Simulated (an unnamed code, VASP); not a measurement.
# SiO2 (Stishovite) in two plane-wave programs, part 2 of 2

One calculation is typed for both programs; each brings its own data sets. How far apart do they land? The cell is taken from a series of runs on this material, whose earlier steps may have relaxed, scaled, displaced or heated it; both programs get it as it stands.

VASP 6.6.1 and the unnamed code.

So far: The starting structure; VASP: G0W0 gap, PBE0 form with 10 % exact exchange.

### 3. The unnamed code: G0W0 gap, PBE0 form with 10 % exact exchange

Level of this step: the unnamed code beside VASP: G0W0 on Kohn-Sham DFT, plane waves, PBE0 form with 10 % exact exchange (unnamed code).

The unnamed code runs on its PAW soft_1 files.

The same cell, functional and mesh now go to the unnamed code, which takes its cutoff from its data sets.

The input, input.yaml:

```yaml
crystal:
  lattice:
    - [4.1773, 0.0, 0.0]
    - [0.0, 4.1773, 0.0]
    - [0.0, 0.0, 2.6652]
  atoms:
    - { symbol: Si, position: [0.0, 0.0, 0.0] }
    - { symbol: Si, position: [0.5, 0.5, 0.5] }
    - { symbol: O, position: [0.3059, 0.3059, 0.0] }
    - { symbol: O, position: [0.1941, 0.8059, 0.5] }
    - { symbol: O, position: [0.6941, 0.6941, 0.0] }
    - { symbol: O, position: [0.8059, 0.1941, 0.5] }
kpoints:
  mp_grid: { grid: [4, 4, 6] }
hamiltonian:
  xc: { exchange: pbe, correlation: pbe, exx: { coeff: 0.1 } }
  pseudopotentials: { kind: paw, paw: { folder: soft_1 } }
scf:
  occupations: { method: fixed }
gw:
  n_empty_bands: 194
  ecut_chi: 150.0
  qp_bands: [v2, c2]
  qp_kpoints: band_edges
  screening: { model: contour_deformation }
```

Command:

```bash
$ dft run input.yaml --threads 3 --pin off --max-ram 92160MiB --backend cuda --events-out ev --progress --plain --runs-dir out --devices 1 --max-vram 13GiB
```

Numbers of over 12 decimals in the logs are rounded to 6 here.

The log of the run:

```text
GPUs: using 1 of 1 available (devices: 1).
Engine: dft, x86_64-unknown-linux-gnu
Pseudopotentials: kind: paw
Pseudopotential: Si, paw, valence charge 4, recommended cutoff 420 eV (normal), soft_1/Si.paw
Pseudopotential: O, paw, valence charge 6, recommended cutoff 420 eV (normal), soft_1/O.paw
Functional definition: unnamed
  parameter a_1 = 0.1
  exchange = (1 - a_1)*pbe_x + a_1*exact_x
  correlation = pbe_c
davidson cushion auto → on  (no smearing: the cushion is to keep the highest requested band from converging to the state above it; pin scf.eigensolver.cushion to override)
device memory: the entry about to start is reckoned to put 0.6 GiB on a device that reports 32.4 GiB free (of which the cap on the GPU budget leaves the run 13.0 GiB)
GPU FFT provider: cuFFT
GPU libraries: cuBLAS 13.8.2, cuFFT 12.4.0, cuSOLVER 12.3.4
Crystal: 6 atoms, lattice volume = 46.507 Å³
Basis set: ecut = 420 eV, 913 PW (Γ)
Bands: 22, of which v1, the nominal top of the filled ones, is band 16 counted from 1 (15 counted from 0)
Symmetry: 16 space group operations
Space group: P42/mnm (ITA 136), of the structure as read, at distance tolerance 3.6e-5 Å
k-points: 24 of 96
Non-local potential: Si, projectors of the file, l = 0: 2, l = 1: 2, l = 2: 1
Non-local potential: O, projectors of the file, l = 0: 2, l = 1: 2, l = 2: 1
PAW form: soft (Blöchl's): semilocal exchange-correlation on the pseudo side does not see the compensation charge
PAW frozen core: Si, regenerated for the run's functional, and the local potential with it (the file was generated under x = pbe(κ = 0.804, μ = 0.219515), c = pbe(β = 0.066725))
PAW frozen core: O, regenerated for the run's functional, and the local potential with it (the file was generated under x = pbe(κ = 0.804, μ = 0.219515), c = pbe(β = 0.066725))
PAW one-centre angular grid: Si, 110 points (default); XC on 64 Gauss nodes
PAW one-centre angular grid: O, 110 points (default); XC on 64 Gauss nodes
Initial density: superposition of atomic densities (chi_scale 0.1, normalization cell, long waves kept (reshape's long-wave potential 0.00 eV rms))
Initial wavefunctions: pseudopotential atomic-orbital guess
GPU buffer pool allocated for 16200 grid points (all kernels)
GPU transforms: local potential and band sums: pruned to the plane-wave sphere, on 27×27×18
Functional: x = pbe(κ = 0.804, μ = 0.219515), c = pbe(β = 0.066725), warm-up for x = 0.9 pbe(κ = 0.804, μ = 0.219515) + 0.1 exact, c = pbe(β = 0.066725)
SCF iter   1: F=—  HF=-3549.189184 eV  |F-HF|=—  |Δ(HF+E_count)|=         —  Δρ=1.50e-1  dr2=8.35e0  ethr=1.00e-1  ⟨swp⟩=5.2  Hψ=1908  notcnv=0
preconditioner: auto → none  [insulator: Δε(μ)=6.763 eV  Ē_g=19.737 eV  n_scr=10 (ndim 8)  ℏωp=30.8 eV  f_vac=0.000]
iter 2 solved again at ethr=2.20e-3 eV; its pass at ethr=2.61e-2 eV (dr2=7.04e-1 eV) is discarded
SCF iter   2: F=—  HF=-3547.100054 eV  |F-HF|=—  |Δ(HF+E_count)|=    2.09e0  Δρ=6.50e-2  dr2=7.10e-1  ethr=2.20e-3  ⟨swp⟩=3.1  Hψ=2718  notcnv=0  defer=3
SCF iter   3: F=—  HF=-3546.956388 eV  |F-HF|=—  |Δ(HF+E_count)|=   1.44e-1  Δρ=2.40e-2  dr2=8.88e-2  ethr=2.20e-3  ⟨swp⟩=3.0  Hψ=1234  notcnv=0
SCF iter   4: F=—  HF=-3546.993494 eV  |F-HF|=—  |Δ(HF+E_count)|=   3.71e-2  Δρ=3.23e-3  dr2=4.29e-3  ethr=2.78e-4  ⟨swp⟩=3.2  Hψ=1331  notcnv=0
SCF iter   5: F=-3546.992622 eV  HF=-3546.992622 eV  |F-HF|=6.98e-8  |Δ(HF+E_count)|=   8.72e-4  Δρ=2.43e-4  dr2=1.02e-5  ethr=1.34e-5  ⟨swp⟩=3.8  Hψ=1507  notcnv=0  defer=4
SCF 1 stopped early in 5 iterations: F = -3546.992622 eV  dr2 = 1.02e-5
  greatest PAW one-centre occupation: 0.860 electrons in one spin orbital (limit 2), on the O atom at site 5 (counted from 0), in its partial waves of l = 0
device memory: the entry about to start is reckoned to put 1.1 GiB on a device that reports 32.3 GiB free (of which the cap on the GPU budget leaves the run 13.0 GiB)
GPU FFT provider: cuFFT
GPU libraries: cuBLAS 13.8.2, cuFFT 12.4.0, cuSOLVER 12.3.4
Initial density: handed on by an earlier stage of this run
Initial wavefunctions: those handed on with the density
GPU buffer pool allocated for 16200 grid points (all kernels)
GPU transforms: local potential and band sums: pruned to the plane-wave sphere, on 27×27×18
Functional: x = 0.9 pbe(κ = 0.804, μ = 0.219515) + 0.1 exact, c = pbe(β = 0.066725)
Exchange kernel: α = 0.1000, full range, Wigner–Seitz truncation, v(0) = 9290.6641 eV·Å³, q-mesh 4×4×6, nearest image of the exchange supercell L = 15.99 Å, pair-density grid 30×30×18, without the augmentation charges, whose exchange is taken in its separable form by FFT convolution over the k-point mesh (the finest that the files' search goes to), smooth part of the exact exchange by density-matrix convolution in up to 1.22 GiB of GPU memory as planned if the GPU has room (build and FFT work areas not counted)
Frozen-core exchange: fock
SCF iter   1: F=—  HF=-3547.585632 eV  |F-HF|=—  |Δ(HF+E_count)|=         —  Δρ=3.82e-3  dr2=4.76e-3  ethr=3.19e-7  ⟨swp⟩=8.4  Hψ=3007  notcnv=0
preconditioner: auto → none  [insulator: Δε(μ)=6.807 eV  Ē_g=20.256 eV  n_scr=10 (ndim 8)  ℏωp=30.8 eV  f_vac=0.000]
SCF iter   2: F=—  HF=-3547.584219 eV  |F-HF|=—  |Δ(HF+E_count)|=   1.41e-3  Δρ=1.51e-3  dr2=1.42e-3  ethr=3.19e-7  ⟨swp⟩=4.5  Hψ=2016  notcnv=0
[...]
the search or the solves at the SCF's close seem to have found levels that the self-consistency loop had missed (the run counts 1). By its estimate they hold under 1e-12 electrons; where the run keeps them, the occupations were computed again with them
device memory: the entry about to start is reckoned to put 1.1 GiB on a device that reports 32.6 GiB free (of which the cap on the GPU budget leaves the run 13.0 GiB)
NSCF: frozen V_eff on 24 k-points
Exchange-term sweep: 0 of 24 (spin, k) points
Exchange-term sweep: 2 of 24 (spin, k) points
Exchange-term sweep: 3 of 24 (spin, k) points
Exchange-term sweep: 4 of 24 (spin, k) points
Exchange-term sweep: 5 of 24 (spin, k) points
Exchange-term sweep: 6 of 24 (spin, k) points
Exchange-term sweep: 8 of 24 (spin, k) points
Exchange-term sweep: 9 of 24 (spin, k) points
Exchange-term sweep: 10 of 24 (spin, k) points
Exchange-term sweep: 11 of 24 (spin, k) points
Exchange-term sweep: 12 of 24 (spin, k) points
Exchange-term sweep: 14 of 24 (spin, k) points
Exchange-term sweep: 15 of 24 (spin, k) points
Exchange-term sweep: 16 of 24 (spin, k) points
Exchange-term sweep: 17 of 24 (spin, k) points
Exchange-term sweep: 18 of 24 (spin, k) points
Exchange-term sweep: 20 of 24 (spin, k) points
Exchange-term sweep: 21 of 24 (spin, k) points
Exchange-term sweep: 22 of 24 (spin, k) points
Exchange-term sweep: 23 of 24 (spin, k) points
Exchange-term sweep: 24 of 24 (spin, k) points
G₀W₀ screening: q 1/24
[... further progress lines ...]
hybrid SCF converged: 2 outer / 7 inner (+5 warm-up), last move |dexx| = 2.69e-8 eV, tail = 1.60e-8 eV
Stability not checked: this state was not tested for a lower state beside it, because the functional holds exact exchange (a hybrid, or Hartree-Fock), whose exchange loop this test does not read (fock_operator; see scf.lower_state_search)
Free energy (F): -3547.584810 eV
Frozen-core exchange: fock
Harris-Foulkes:  -3547.584810 eV  (|F-HF|=2.70e-9)
Internal energy: -3547.584810 eV  (E = F + TS)
E sigma→0 (E₀):  -3547.584810 eV
Fermi energy:    9.861130 eV
--- Per-component energies (eV) ---
  E_band       = 36.636731
  E_kinetic    = 790.441064
  E_local      = -1202.495661  (includes V_loc(G=0)·N_el)
  E_nonlocal   = 247.861175
  E_hartree    = 441.827348
  E_xc         = -369.050527
  E_vxc        = -428.039884  (∫ρ·V_xc dr)
  E_exx        = -42.387460  (= α·E_x^exact, valence–valence)
  E_paw        = -1673.507177  (= ΣΔE_a)
  E_vpaw       = -170.010933  (= ΣTr[D̂ρ^β])
  E_aug_tail   = 0.003164  (compensation charges beyond the density's cutoff)
  E_ewald      = -1740.190554
  E_core_change = -0.086181  (= ΣΔE_core)
  E_smearing   = -0.000000  (= −TS)
  E_closure    = -0.000000  (closes the sum)
  Σ components = -3547.584810   (vs F -3547.584810, Δ=4.55e-13)
--- Band table (eV; the first three rows and the last of 24) ---
  k-point 0: bands = [... 12 lower, 7.3928, 8.9980, 8.9980, 9.8611, 16.6432, 17.7224, 19.5494, 19.5494]
  k-point 1: bands = [... 12 lower, 6.2400, 8.7112, 8.7112, 9.5082, 17.8210, 19.5758, 21.0701, 21.0701]
  k-point 2: bands = [... 12 lower, 5.0221, 7.8559, 7.8559, 8.3912, 19.0763, 21.5453, 21.8668, 23.4929]
  k-point 23: bands = [... 12 lower, 8.0789, 8.0789, 8.2547, 8.2547, 18.2456, 18.2456, 22.0875, 22.0875]
  guard bands above this table: 2 of the run's 22 bands. The solve was not asked for them (output.publish_guard_bands: true or output.eigenvalues: true publishes all)
--- G₀W₀: contour deformation, 5 samples at zero and on the imaginary axis and 2 off it, 96 q-points, 194 empty bands' worth ---
  eigenvalues of the whole cell's RPA ε∞ on this k-mesh (on a slab, of 1 + 4πα/V) = 3.0096, 3.0096, 3.1625; static W/v taken at q = 0 is 0.326523
  gw.qp_kpoints: band_edges: 5 of 24 stored k-points solved, in 1 pass; an edge of the gap read off the rows below is read off those points alone
    valence top: of the k-points left out ik 5 came nearest to being solved in a further pass, in band 16 (counted from 1, as in the quasiparticle table): it holds the edge there only if its correction is more favourable than any solved in that band by at least 0.610 eV; those differ by 0.281 eV
    conduction bottom: of the k-points left out ik 12 came nearest to being solved in a further pass, in band 17 (counted from 1, as in the quasiparticle table): it holds the edge there only if its correction is more favourable than any solved in that band by at least 1.192 eV; those differ by 0.144 eV
    ik  band        ε_KS         Σx   Σc(E_QP)       V_xc       Z   E_QP_lin       E_QP  E_QP is
     0    15      8.9980   -27.8039     4.2125   -22.7489  0.8273     8.1521     8.1555  root
     0    16      9.8611   -28.2746     4.4807   -22.9700  0.8247     9.0338     9.0372  root
     0    17     16.6432   -13.7038    -4.2810   -19.3127  0.8566    17.9775    17.9712  root
     0    18     17.7224    -7.6428    -4.4276   -13.0746  0.8720    18.7302    18.7266  root
     1    15      8.7112   -27.6043     4.2575   -22.4640  0.8266     7.8245     7.8283  root
     1    16      9.5082   -27.9629     4.5104   -22.5735  0.8243     8.6252     8.6291  root
     1    17     17.8210   -14.0356    -4.3789   -19.8866  0.8516    19.3014    19.2931  root
     1    18     19.5758    -9.1458    -4.6298   -15.0311  0.8604    20.8378    20.8314  root
     4    15      8.8871   -27.7302     4.2613   -22.6048  0.8266     8.0194     8.0230  root
     4    16      9.3942   -27.8290     4.4531   -22.4995  0.8245     8.5140     8.5178  root
     4    17     17.5426   -13.7192    -4.3162   -19.4283  0.8536    18.9426    18.9354  root
     4    18     18.2609    -8.1740    -4.4867   -13.7381  0.8686    19.3426    19.3382  root
    20    15      7.5125   -26.6921     4.6824   -20.9044  0.8196     6.4001     6.4072  root
    20    16      7.5125   -26.6921     4.6824   -20.9044  0.8196     6.4001     6.4072  root
    20    17     18.5081   -10.8354    -4.6111   -16.7775  0.8586    19.8462    19.8392  root
    20    18     18.5081   -10.8354    -4.6111   -16.7775  0.8586    19.8462    19.8392  root
    23    15      8.2547   -27.4470     4.6598   -21.7755  0.8210     7.2373     7.2430  root
    23    16      8.2547   -27.4470     4.6598   -21.7755  0.8210     7.2373     7.2430  root
    23    17     18.2456   -11.6715    -4.4639   -17.5144  0.8593    19.6317    19.6246  root
    23    18     18.2456   -11.6715    -4.4639   -17.5144  0.8593    19.6317    19.6246  root
```

Elapsed: 51 s, on 1 × NVIDIA H100 80GB HBM3 (shared by up to 6 runs) with 3 threads of AMD EPYC 7R13 (Zen 3), shared host; peak memory 1.5 GiB.

In the SCF lines HF is the Harris–Foulkes energy and dr2 the Hartree energy of the density residual, in eV; the loop may stop once dr2 is under the threshold and the program's other checks hold. Hψ counts applications of the Hamiltonian.

### 4. Differences

Known differences besides the potentials themselves: exact exchange at q = 0 is treated differently, which shows on coarse meshes; VASP keeps PBE cores, the unnamed code makes them for the functional; fixed occupations in the unnamed code, narrow Gaussian smearing in VASP; the cutoff is 420 eV in the unnamed code and 440 eV in VASP; the unnamed code integrates over frequency by contour deformation, VASP on a grid of NOMEGA points; the unnamed code's G0W0 levels solve the quasiparticle equation, VASP's are linearised. Total energies have different zeros and are not compared.

Compared:

| quantity | unnamed code | VASP | difference |
| --- | --- | --- | --- |
| G0W0 gap on the mesh (eV) | 8.93 | 9.44 | -0.51 |
| Kohn-Sham gap under it (eV) | 6.78 | 8.51 | -1.73 |

### 5. Outcome

```json
{
 "difference in G0W0 gap on the mesh (G0W0 gap, PBE0 form with 10 % exact exchange)": "-0.51 eV"
}
```

The difference in G0W0 gap on the mesh is -0.51 eV (G0W0 gap, PBE0 form with 10 % exact exchange). Part of the difference in the G0W0 gap can come from VASP's linearised levels. Such differences can come from data sets, numerical settings and the points named under the comparisons, not from the functional's error against experiment.

### Correction: the share of exact exchange, and the frequency grid

The run discussed here is from an earlier part, so its input isn't shown above.

The two programs did not start from the same functional. The comparison was meant to have 10 % exact exchange, as the headings say and as the unnamed code was given, but the INCAR of VASP's G0W0 run has AEXX = 0.25. That is a valid input, so VASP had no reason to object, and the first comparison says nothing about the programs. The ground state, the empty bands and the GW step all have to be run again with the right share.

The frequency grid is coarse too. NOMEGA = 64 has to cover frequencies up to 306 eV, and near 10 eV its points are 0.70 eV apart. A coarse grid also brings a wide broadening, because the default CSHIFT goes as OMEGAMAX/NOMEGA, and that shifts the quasiparticle levels.

The cure is more frequencies, with the end of the grid's dense part (OMEGAMAX) set by hand. CSHIFT is fixed as well, or the broadening would change with every grid. After a fresh ground state and empty bands, the GW step runs with these changes:

```diff
-AEXX = 0.25
+AEXX = 0.1
-NOMEGA = 64
+NOMEGA = 384
+MAXMEM = 1400
+OMEGAMAX = 30
+CSHIFT = 0.2
```

MAXMEM only caps each rank's memory. Started by `mpirun -np 12 vasp_std`, it gives these band edges in OUTCAR:

```text
 k-point   1 :       0.0000    0.0000    0.0000
  band No.  KS-energies  QP-energies   sigma(KS)   V_xc(KS)     V^pw_x(r,r')   Z            occupation Imag(sigma)
    ...
     16       7.2421       6.4816     -22.6810     -21.7584     -27.0614       0.8243       2.0000       0.0240
     17      14.0090      15.3224     -13.8991     -15.4348      -9.8408       0.8552       0.0000      -0.0264
```

One finer run alone wouldn't show convergence, so it is part of a series:

| run | NOMEGA | OMEGAMAX (eV) | CSHIFT (eV) | spacing near 10 eV (eV) | gap (eV) |
| --- | --- | --- | --- | --- | --- |
| first run | 64 | default | default | 0.70 | 9.439 |
| with AEXX mended | 64 | default | default | 0.67 | 8.846 |
| test | 192 | 30 | 0.4 | 0.30 | 8.845 |
| test | 192 | 30 | 0.2 | 0.30 | 8.840 |
| rerun | 384 | 30 | 0.2 | 0.15 | 8.841 |

Doubling the grid from 192 to 384 points moves the gap by 1 meV. Halving the broadening from 0.4 to 0.2 eV moves it by 5 meV. So the frequency integration is now good to about 0.02 eV. The first run was on 8 MPI ranks of Intel Xeon Platinum 8375C at 2.90GHz (Ice Lake), shared host. The new runs used another build of VASP 6.6.1, on 12 MPI ranks of AMD EPYC (Zen 4) in a virtual machine, shared host.

The quasiparticle gap on this mesh is 8.84 eV, not 9.44 eV: the first set-up put it 0.60 eV (7 %) too high. The reruns keep the bands, response cutoff and k mesh of the first, so they say nothing about convergence in those.

Beside the unnamed code, whose run is unchanged:

| quantity (eV) | unnamed code | VASP, first | VASP, rerun | difference, first | difference, rerun |
| --- | --- | --- | --- | --- | --- |
| G0W0 gap | 8.93 | 9.44 | 8.84 | -0.51 | +0.09 |
| starting gap | 6.78 | 8.51 | 6.77 | -1.73 | +0.02 |

The two programs' G0W0 gaps were 0.51 eV apart, and now are 0.09 eV apart. Most of the first difference came from VASP's set-up.

[Lines on the potential files, build, host, timing and source positions are cut from VASP's logs without a mark.]

[Logs are printed without paths, hosts, clocks, repeated set-up lines and the standing remarks that a program may print on its own settings, such as how far it seeks lower states.]

[Hosts, paths, dates, database ids (printed as entryN), source tags and the programs' standing remarks are cut or masked in the printed files.]
